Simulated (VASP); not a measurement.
## GW on CdF2: a test of the settings

How far does the GW correction to the gap of CdF2 depend on the settings? The starting structure is a measured crystal structure from the Crystallography Open Database. Cell and atoms stay as given.

Program: VASP 6.6.1. Level of theory: GW on LDA orbitals, with plane waves and PAW data sets made for GW. Results are calculated unless marked as measured.

### Step 1. The structure

Symmetry: Fm-3m, No. 225, cubic system. Conventional cell: a = 5.388 Å, b = 5.388 Å, c = 5.388 Å, α = 90.00°, β = 90.00°, γ = 90.00°. Cd has 8 F at 2.33 Å nearest. Nearest to F lie 4 Cd at 2.33 Å. Farther neighbours and most contacts between anions are not listed.

### Step 2. G0W0 (response cutoff 100 eV, 4×4×4 mesh)

It reads the orbitals and their derivatives (WAVECAR and WAVEDER) of a run with the empty bands, which follows a ground-state run; neither is shown.

Input file INCAR:

```
SYSTEM = CdF2
PREC = Accurate
ENCUT = 520
ISMEAR = 0
SIGMA = 0.01
LREAL = .FALSE.
GGA = CA
NBANDS = 92
ALGO = EVGW0
NELMGW = 1
ENCUTGW = 100
NOMEGA = 40
PRECFOCK = Fast
NBANDSGW = 24
LWAVE = .FALSE.
LCHARG = .FALSE.
```

Input file POSCAR:

```
CdF2
1.0
    0.0000000000      2.6940000000      2.6940000000
    2.6940000000      0.0000000000      2.6940000000
    2.6940000000      2.6940000000      0.0000000000
Cd F
1 2
Direct
    0.0000000000      0.0000000000      0.0000000000
    0.7500000000      0.7500000000      0.7500000000
    0.2500000000      0.2500000000      0.2500000000
```

Input file KPOINTS:

```
Automatic mesh
0
Gamma
4 4 4
0 0 0
```

PAW data sets: Cd_GW and F_GW (LDA family, release 64).

The run is started by

```
$ mpirun -np 4 vasp_std
```

Output:

```text
[banner, memory and clock lines left out]
running    4 mpi-ranks, on    1 nodes
 distrk:  each k-point on    4 cores,    1 groups
 distr:  one band on    1 cores,    4 groups

 POSCAR found type information on POSCAR CdF
 POSCAR found :  2 types and       3 ions
|                                                                             |
|           W    W    AA    RRRRR   N    N  II  N    N   GGGG   !!!           |
|           W    W   A  A   R    R  NN   N  II  NN   N  G    G  !!!           |
|           W    W  A    A  R    R  N N  N  II  N N  N  G       !!!           |
|           W WW W  AAAAAA  RRRRR   N  N N  II  N  N N  G  GGG   !            |
|           WW  WW  A    A  R   R   N   NN  II  N   NN  G    G                |
|           W    W  A    A  R    R  N    N  II  N    N   GGGG   !!!           |
|                                                                             |
|     The default for ENCUTGWSOFT is different in this version of VASP.       |
|     please manually set ENCUTGWSOFT =100 in the INCAR file.                 |
|                                                                             |

 LDA part: xc-table for (Slater(with rela. corr.)+CA(PZ))
 , standard interpolation
 found WAVECAR, reading the header
 POSCAR, INCAR and KPOINTS ok, starting setup
 FFT: planning ... GRIDC
 FFT: planning ... GRID_SOFT
 FFT: planning ... GRID
 reading WAVECAR
 the WAVECAR file was read successfully
 initial charge from wavefunction
 available memory per node:     65.26 GB, setting MAXMEM to     66822

 The Fermi energy was updated, please check that it is located mid-gap
 values below the HOMO (VB) or above the LUMO (CB) will cause erroneous energies
 E-fermi :   1.8193

 calculate exact exchange contribution
 the WAVEDER file was read successfully
energies w=
    0.000    0.000    0.853    0.000    1.701    0.000    2.540    0.000
    3.366    0.000    4.176    0.000    4.969    0.000    5.744    0.000
    6.503    0.000    7.246    0.000    7.976    0.000    8.695    0.000
    9.407    0.000   10.115    0.000   10.824    0.000   11.536    0.000
   12.257    0.000   12.992    0.000   13.747    0.000   14.528    0.000
   15.343    0.000   16.199    0.000   17.108    0.000   18.081    0.000
   19.135    0.000   20.286    0.000   21.560    0.000   22.986    0.000
   24.605    0.000   26.471    0.000   28.656    0.000   31.265    0.000
   34.449    0.000   38.435    0.000   43.583    0.000   50.499    0.000
   60.279    0.000   75.145    0.000  100.369    0.000  152.271    0.000
 responsefunction array rank=     100
 LDA part: xc-table for (Slater(with rela. corr.)+CA(PZ))
 , standard interpolation

 min. memory requirement per mpi rank    118.9 MB, per node    475.6 MB

 allocating  10 responsefunctions rank=   100
 shmem allocating  40 responsefunctions rank=   100
 response function shared by NCSHMEM nodes    1
 Doing           10  frequencies on each core in blocks of           40
NQ=   1    0.0000    0.0000    0.0000,
|.........|.........|.........|.........|.........|.........|.........|.........
 performed        166000 updates of chi_q(r,r)
[... 26 lines left out ...]
|.........|.........|.........|.........|.........|.........|.........|.........
 performed       2306000 updates of chi_q(r,r)
 total number of BLAS operations        151.24 Gflops
 resolving degeneracies of screened two electron integrals

 calculate QP shifts <psi_nk| G(iteration)W_0 |psi_nk>: iteration 1
 entering main loop
```

Run time: 17 s. Hardware: 4 MPI ranks of Intel Xeon 6975P-C (Granite Rapids), shared host; peak memory 0.68 GiB; 68 s of CPU time.

The logs omit lines about the potential files and the build; timing stands in the text.

Parts of OUTCAR (step 2):

```text
ion  position               nearest neighbor table
   1  0.000  0.000  0.000-   2 2.33   2 2.33   2 2.33   2 2.33   3 2.33   3 2.33   3 2.33   3 2.33

  LATTYP: Found a face centered cubic cell.
 ALAT       =     5.3880000000

 Subroutine GETGRP returns: Found 48 space group operations
 (whereof 48 operations were pure point group operations)

The static configuration has the point symmetry O_h .

 Found      8 irreducible k-points:

   k-points           NKPTS =      8   k-points in BZ     NKDIM =     64   number of bands    NBANDS=     92

   dimension x,y,z NGX =    28 NGY =   28 NGZ =   28
   dimension x,y,z NGXF=    56 NGYF=   56 NGZF=   56

   ENCUT  =  520.0 eV  38.22 Ry    6.18 a.u.   7.08  7.08  7.08*2*pi/ulx,y,z

   NELECT =      26.0000    total number of electrons

  energy-cutoff  :      520.00
  volume of cell :       39.10
      direct lattice vectors                 reciprocal lattice vectors
     0.000000000  2.694000000  2.694000000    -0.185597624  0.185597624  0.185597624
     2.694000000  0.000000000  2.694000000     0.185597624 -0.185597624  0.185597624
     2.694000000  2.694000000  0.000000000     0.185597624  0.185597624 -0.185597624

 k-points in reciprocal lattice and weights: Automatic mesh
   0.00000000  0.00000000  0.00000000       0.016
   0.25000000  0.00000000  0.00000000       0.125
   0.50000000  0.00000000  0.00000000       0.062
   0.25000000  0.25000000  0.00000000       0.094
   0.50000000  0.25000000  0.00000000       0.375
  -0.25000000  0.25000000  0.00000000       0.188
   0.50000000  0.50000000  0.00000000       0.047
  -0.25000000  0.50000000  0.25000000       0.094

 E-fermi :   1.8193

 QP shifts <psi_nk| G(iteration)W_0 |psi_nk>: iteration 1
 for sc-GW calculations column KS-energies equals QP-energies in previous step
 and V_xc(KS)=  KS-energies - (<T + V_ion + V_H > + <T+V_H+V_ion>^1  + <V_x>^1)
 k-point   1 :       0.0000    0.0000    0.0000
  band No.  KS-energies  QP-energies   sigma(KS)   V_xc(KS)     V^pw_x(r,r')   Z            occupation Imag(sigma)
    ...
     10      -0.6066      -1.7973     -24.0392     -22.4306     -29.7858       0.7403       2.0000       0.1642
     11      -0.0645      -1.7528     -23.1462     -20.9414     -28.2428       0.7658       2.0000       0.1935
     12      -0.0645      -1.7528     -23.1462     -20.9414     -28.2428       0.7658       2.0000       0.1935
     13      -0.0645      -1.7528     -23.1462     -20.9414     -28.2428       0.7658       2.0000       0.1935
     14       3.2248       4.4806     -10.4908     -11.9735      -6.9105       0.8470       0.0000      -0.0479
     15      12.7079      14.3855      -7.8986      -9.9161      -3.5752       0.8315       0.0000      -0.1161
     16      12.7079      14.3855      -7.8986      -9.9161      -3.5752       0.8315       0.0000      -0.1161
     17      12.7079      14.3855      -7.8986      -9.9161      -3.5752       0.8315       0.0000      -0.1161
    ...

 k-point   2 :       0.2500    0.0000    0.0000
  band No.  KS-energies  QP-energies   sigma(KS)   V_xc(KS)     V^pw_x(r,r')   Z            occupation Imag(sigma)
    ...
     10      -0.9944      -2.3131     -23.3604     -21.5781     -29.0128       0.7399       2.0000       0.1826
     11      -0.7358      -2.3182     -22.1655     -20.0855     -27.1565       0.7607       2.0000       0.1895
     12      -0.0271      -1.6006     -23.3971     -21.3334     -28.5991       0.7625       2.0000       0.1843
     13      -0.0271      -1.6006     -23.3971     -21.3334     -28.5991       0.7625       2.0000       0.1843
     14       5.1417       6.5844     -12.9842     -14.7327      -9.9214       0.8251       0.0000      -0.0557
     15      10.8286      12.4515      -9.1745     -11.1313      -5.1674       0.8293       0.0000      -0.1094
     16      13.5502      15.3527      -8.7766     -10.9673      -4.3485       0.8228       0.0000      -0.1443
     17      13.5502      15.3527      -8.7766     -10.9673      -4.3485       0.8228       0.0000      -0.1443
    ...

 k-point   3 :       0.5000    0.0000    0.0000
  band No.  KS-energies  QP-energies   sigma(KS)   V_xc(KS)     V^pw_x(r,r')   Z            occupation Imag(sigma)
    ...
     10      -1.4970      -2.7632     -22.9320     -21.2003     -28.7039       0.7312       2.0000       0.1923
     11      -1.4970      -2.7632     -22.9320     -21.2003     -28.7039       0.7312       2.0000       0.1923
     12       0.0295      -1.5318     -23.4652     -21.4203     -28.6773       0.7635       2.0000       0.1827
     13       0.0295      -1.5318     -23.4652     -21.4203     -28.6773       0.7635       2.0000       0.1827
     14       7.3710       9.2313     -13.7516     -16.0503     -10.2177       0.8093       0.0000      -0.0722
     15       9.1946      10.6896     -10.7539     -12.5660      -7.3391       0.8250       0.0000      -0.1004
     16      14.5483      16.5615     -10.1619     -12.6536      -5.5599       0.8079       0.0000      -0.1959
     17      14.5483      16.5615     -10.1619     -12.6536      -5.5599       0.8079       0.0000      -0.1959
    ...

 k-point   4 :       0.2500    0.2500    0.0000
  band No.  KS-energies  QP-energies   sigma(KS)   V_xc(KS)     V^pw_x(r,r')   Z            occupation Imag(sigma)
    ...
     10      -1.4726      -2.9701     -22.4780     -20.4618     -27.9552       0.7427       2.0000       0.2056
     11      -0.0864      -1.5801     -23.7673     -21.7907     -29.1494       0.7557       2.0000       0.1801
     12       0.0930      -1.2885     -23.9635     -22.1388     -29.3555       0.7571       2.0000       0.1678
     13       0.0930      -1.2885     -23.9635     -22.1388     -29.3555       0.7571       2.0000       0.1678
     14       5.4735       6.9698     -12.5453     -14.3553      -9.2747       0.8267       0.0000      -0.0605
     15      10.6646      12.2068      -7.9261      -9.7658      -3.7475       0.8383       0.0000      -0.0984
     16      13.5974      15.4727      -9.8973     -12.2036      -5.5337       0.8132       0.0000      -0.1683
     17      13.5974      15.4727      -9.8973     -12.2036      -5.5337       0.8132       0.0000      -0.1683
    ...

[... 4 further parts left out ...]
```

G0W0 (response cutoff 100 eV, 4×4×4 mesh): the quasiparticle gap on this mesh is 5.375 eV, +2.564 eV from the LDA gap on the same points, with 92 bands.

### Step 3. G0W0 (response cutoff 160 eV, 4×4×4 mesh)

It reads the orbitals and their derivatives (WAVECAR and WAVEDER) of a run with the empty bands, which follows a ground-state run; neither is shown.

Edit INCAR of step 2 so:

```diff
@@ -7,6 +7,6 @@
 GGA = CA
-NBANDS = 92
+NBANDS = 180
 ALGO = EVGW0
 NELMGW = 1
-ENCUTGW = 100
+ENCUTGW = 160
 NOMEGA = 40
```

POSCAR is that of step 2.

KPOINTS is that of step 2.

The run is started by

```
$ mpirun -np 4 vasp_std
```

Output:

```text
[banner, memory and clock lines left out]
running    4 mpi-ranks, on    1 nodes
[...]
|                                                                             |
|           W    W    AA    RRRRR   N    N  II  N    N   GGGG   !!!           |
|           W    W   A  A   R    R  NN   N  II  NN   N  G    G  !!!           |
|           W    W  A    A  R    R  N N  N  II  N N  N  G       !!!           |
|           W WW W  AAAAAA  RRRRR   N  N N  II  N  N N  G  GGG   !            |
|           WW  WW  A    A  R   R   N   NN  II  N   NN  G    G                |
|           W    W  A    A  R    R  N    N  II  N    N   GGGG   !!!           |
|                                                                             |
|     The default for ENCUTGWSOFT is different in this version of VASP.       |
|     please manually set ENCUTGWSOFT =160 in the INCAR file.                 |
|                                                                             |

 LDA part: xc-table for (Slater(with rela. corr.)+CA(PZ))
[...]
total number of BLAS operations        374.47 Gflops
NQ=   4    0.2500    0.2500    0.0000,
|.........|.........|.........|.........|.........|.........|.........|.........
[... 15 lines left out ...]
|.........|.........|.........|.........|.........|.........|.........|.........
 performed       4682000 updates of chi_q(r,r)
 total number of BLAS operations       1210.99 Gflops
 resolving degeneracies of screened two electron integrals

 calculate QP shifts <psi_nk| G(iteration)W_0 |psi_nk>: iteration 1
 entering main loop
[key lines of the parts left out:]
E-fermi :   1.8193
```

Run time: 33 s. Hardware: 4 MPI ranks; peak memory 0.89 GiB; 2.2 min of CPU time.

OUTCAR, selected parts (step 3):

```text
 QP shifts <psi_nk| G(iteration)W_0 |psi_nk>: iteration 1
 for sc-GW calculations column KS-energies equals QP-energies in previous step
 and V_xc(KS)=  KS-energies - (<T + V_ion + V_H > + <T+V_H+V_ion>^1  + <V_x>^1)
 k-point   1 :       0.0000    0.0000    0.0000
  band No.  KS-energies  QP-energies   sigma(KS)   V_xc(KS)     V^pw_x(r,r')   Z            occupation Imag(sigma)
    ...
     10      -0.6066      -1.8868     -24.1692     -22.4306     -29.7858       0.7363       2.0000       0.1598
     11      -0.0645      -1.8408     -23.2733     -20.9414     -28.2428       0.7617       2.0000       0.1642
     12      -0.0645      -1.8408     -23.2733     -20.9414     -28.2428       0.7617       2.0000       0.1642
     13      -0.0645      -1.8408     -23.2733     -20.9414     -28.2428       0.7617       2.0000       0.1642
     14       3.2248       4.3923     -10.5904     -11.9735      -6.9105       0.8441       0.0000      -0.0596
     15      12.7079      14.2463      -8.0623      -9.9161      -3.5752       0.8298       0.0000      -0.0995
     16      12.7079      14.2463      -8.0623      -9.9161      -3.5752       0.8298       0.0000      -0.0995
     17      12.7079      14.2463      -8.0623      -9.9161      -3.5752       0.8298       0.0000      -0.0995
    ...

[... 1 part as in an earlier step ...]

[... 2 further parts left out ...]
[key lines of the parts left out:]
E-fermi :   1.8193
```

G0W0 (response cutoff 160 eV, 4×4×4 mesh): the quasiparticle gap on this mesh is 5.374 eV, +2.563 eV from the LDA gap on the same points, with 180 bands.

### Step 4. G0W0 (response cutoff 240 eV, 4×4×4 mesh)

It reads the orbitals and their derivatives (WAVECAR and WAVEDER) of a run with the empty bands, which follows a ground-state run; neither is shown.

Edit INCAR of step 3 so:

```diff
@@ -7,6 +7,6 @@
 GGA = CA
-NBANDS = 180
+NBANDS = 332
 ALGO = EVGW0
 NELMGW = 1
-ENCUTGW = 160
+ENCUTGW = 240
 NOMEGA = 40
```

POSCAR is that of step 3.

KPOINTS is that of step 3.

The run is started by

```
$ mpirun -np 4 vasp_std
```

Output:

```text
[banner, memory and clock lines left out]
running    4 mpi-ranks, on    1 nodes
[...]
|                                                                             |
|           W    W    AA    RRRRR   N    N  II  N    N   GGGG   !!!           |
|           W    W   A  A   R    R  NN   N  II  NN   N  G    G  !!!           |
|           W    W  A    A  R    R  N N  N  II  N N  N  G       !!!           |
|           W WW W  AAAAAA  RRRRR   N  N N  II  N  N N  G  GGG   !            |
|           WW  WW  A    A  R   R   N   NN  II  N   NN  G    G                |
|           W    W  A    A  R    R  N    N  II  N    N   GGGG   !!!           |
|                                                                             |
|     The default for ENCUTGWSOFT is different in this version of VASP.       |
|     please manually set ENCUTGWSOFT =240 in the INCAR file.                 |
|                                                                             |

 LDA part: xc-table for (Slater(with rela. corr.)+CA(PZ))
[...]
total number of BLAS operations       2457.88 Gflops
NQ=   4    0.2500    0.2500    0.0000,
|.........|.........|.........|.........|.........|.........|.........|.........
[... 3 lines left out ...]
|.........|.........|.........|.........|.........|.........|.........|.........
 performed       5441000 updates of chi_q(r,r)
 total number of BLAS operations       4815.75 Gflops
NQ=   6   -0.2500    0.2500    0.0000,
|.........|.........|.........|.........|.........|.........|.........|.........
 performed       6768000 updates of chi_q(r,r)
 total number of BLAS operations       5951.44 Gflops
NQ=   7    0.5000    0.5000    0.0000,
|.........|.........|.........|.........|.........|.........|.........|.........
 performed       7649000 updates of chi_q(r,r)
 total number of BLAS operations       6776.18 Gflops
NQ=   8   -0.2500    0.5000    0.2500,
|.........|.........|.........|.........|.........|.........|.........|.........
 performed       8785000 updates of chi_q(r,r)
 total number of BLAS operations       7754.24 Gflops
 resolving degeneracies of screened two electron integrals

 calculate QP shifts <psi_nk| G(iteration)W_0 |psi_nk>: iteration 1
 entering main loop
[key lines of the parts left out:]
E-fermi :   1.8193
```

Elapsed: 79 s, on 4 MPI ranks; peak memory 1.4 GiB.

OUTCAR, selected parts (step 4):

```text
 QP shifts <psi_nk| G(iteration)W_0 |psi_nk>: iteration 1
 for sc-GW calculations column KS-energies equals QP-energies in previous step
 and V_xc(KS)=  KS-energies - (<T + V_ion + V_H > + <T+V_H+V_ion>^1  + <V_x>^1)
 k-point   1 :       0.0000    0.0000    0.0000
  band No.  KS-energies  QP-energies   sigma(KS)   V_xc(KS)     V^pw_x(r,r')   Z            occupation Imag(sigma)
    ...
     10      -0.6066      -2.0570     -24.3969     -22.4306     -29.7858       0.7376       2.0000       0.3149
     11      -0.0645      -2.0211     -23.5075     -20.9414     -28.2428       0.7625       2.0000       0.2756
     12      -0.0645      -2.0211     -23.5075     -20.9414     -28.2428       0.7625       2.0000       0.2756
     13      -0.0645      -2.0211     -23.5075     -20.9414     -28.2428       0.7625       2.0000       0.2756
     14       3.2248       4.3787     -10.6084     -11.9735      -6.9105       0.8453       0.0000      -0.1422
     15      12.7079      14.2542      -8.0699      -9.9161      -3.5752       0.8375       0.0000      -0.2197
     16      12.7079      14.2542      -8.0699      -9.9161      -3.5752       0.8375       0.0000      -0.2197
     17      12.7079      14.2542      -8.0699      -9.9161      -3.5752       0.8375       0.0000      -0.2197
    ...

[... 1 part as in an earlier step ...]

[... 2 further parts left out ...]
[key lines of the parts left out:]
E-fermi :   1.8193
```

G0W0 (response cutoff 240 eV, 4×4×4 mesh): the quasiparticle gap on this mesh is 5.546 eV, +2.735 eV from the LDA gap on the same points, with 332 bands.

### Rerun on a finer frequency grid

The frequency grid of the run of step 4 drew no warning, which doesn't mean that it is fine enough. NOMEGA = 40 has to cover frequencies up to 275 eV, and near 10 eV its points are 1.07 eV apart. Unless CSHIFT is set, fewer frequencies also mean a wider broadening of the response, and a wide broadening shifts the quasiparticle levels.

The cure is more frequencies, with the end of the grid's dense part (OMEGAMAX) set by hand. CSHIFT is fixed as well, or the broadening would change with every grid. After a fresh ground state and empty bands, the GW step runs with these changes:

```diff
-NOMEGA = 40
+NOMEGA = 384
+MAXMEM = 1400
+OMEGAMAX = 30
+CSHIFT = 0.2
```

MAXMEM only caps each rank's memory. Started by `mpirun -np 4 vasp_std`, it gives these band edges in OUTCAR:

```text
 k-point   8 :      -0.2500    0.5000    0.2500
  band No.  KS-energies  QP-energies   sigma(KS)   V_xc(KS)     V^pw_x(r,r')   Z            occupation Imag(sigma)
    ...
     13       0.4138      -1.1255     -24.8398     -22.7992     -30.0054       0.7543       2.0000       0.0180
    ...
 k-point   1 :       0.0000    0.0000    0.0000
  band No.  KS-energies  QP-energies   sigma(KS)   V_xc(KS)     V^pw_x(r,r')   Z            occupation Imag(sigma)
    ...
     14       3.2248       4.3572     -10.6400     -11.9735      -6.9105       0.8492       0.0000      -0.0376
```

The series that tests it:

| run | NOMEGA | OMEGAMAX (eV) | CSHIFT (eV) | spacing near 10 eV (eV) | gap (eV) | wall time |
| --- | --- | --- | --- | --- | --- | --- |
| first run | 40 | default | default | 1.07 | 5.546 | 79 s |
| the same again | 40 | default | default | 1.07 | 5.546 | 3.4 min |
| test | 192 | 30 | 0.4 | 0.30 | 5.484 | 3.8 min |
| test | 192 | 30 | 0.2 | 0.30 | 5.481 | 3.9 min |
| rerun | 384 | 30 | 0.2 | 0.15 | 5.483 | 5.6 min |

Doubling the grid from 192 to 384 points moves the gap by 1 meV. Halving the broadening from 0.4 to 0.2 eV moves it by 2 meV. That leaves about 0.02 eV of doubt from the frequency integration. The first run was on 4 MPI ranks of Intel Xeon 6975P-C (Granite Rapids), shared host. The new runs used another build of VASP 6.6.1, on 4 MPI ranks of AMD EPYC (Zen 3) in a virtual machine, shared host.

Each of these GW runs was repeated in this way:

| run | first gap (eV) | rerun (eV) | change (eV) | direct gap (eV) | NOMEGA | last doubling (eV) | wall time, on various hosts |
| --- | --- | --- | --- | --- | --- | --- | --- |
| G0W0 on LDA, 92 bands, ENCUTGW 100 eV (step 2) | 5.375 | 5.369 | -0.006 | 6.233 → 6.202 | 40 → 384 | 0.000 | 17 s (4 ranks) → 52 s (4 ranks) |
| G0W0 on LDA, 180 bands, ENCUTGW 160 eV (step 3) | 5.374 | 5.385 | +0.011 | 6.233 → 6.248 | 40 → 384 | +0.005 | 33 s (4 ranks) → 87 s (6 ranks) |
| G0W0 on LDA, 332 bands, ENCUTGW 240 eV (step 4) | 5.546 | 5.483 | -0.063 | 6.400 → 6.338 | 40 → 384 | +0.001 | 79 s (4 ranks) → 5.6 min (4 ranks) |

The gaps move by -0.06 to +0.01 eV, and the reruns' values replace the first ones. The error isn't the same in every run: differences between these gaps change by up to 0.07 eV, so comparisons between the runs should be read from the reruns too. Anything else that rests on VASP's first quasiparticle levels still carries the first grid's error. Convergence in the bands, the response cutoff and the k mesh is a separate matter, which this test doesn't settle.

[end of part 1 of 2]

[Lines on the potential files, build, host, timing and source positions are cut from VASP's logs without a mark.]

[Logs are printed without paths, hosts, clocks, repeated set-up lines and the standing remarks that a program may print on its own settings, such as how far it seeks lower states.]

[Hosts, paths, dates, database ids (printed as entryN), source tags and the programs' standing remarks are cut or masked in the printed files.]
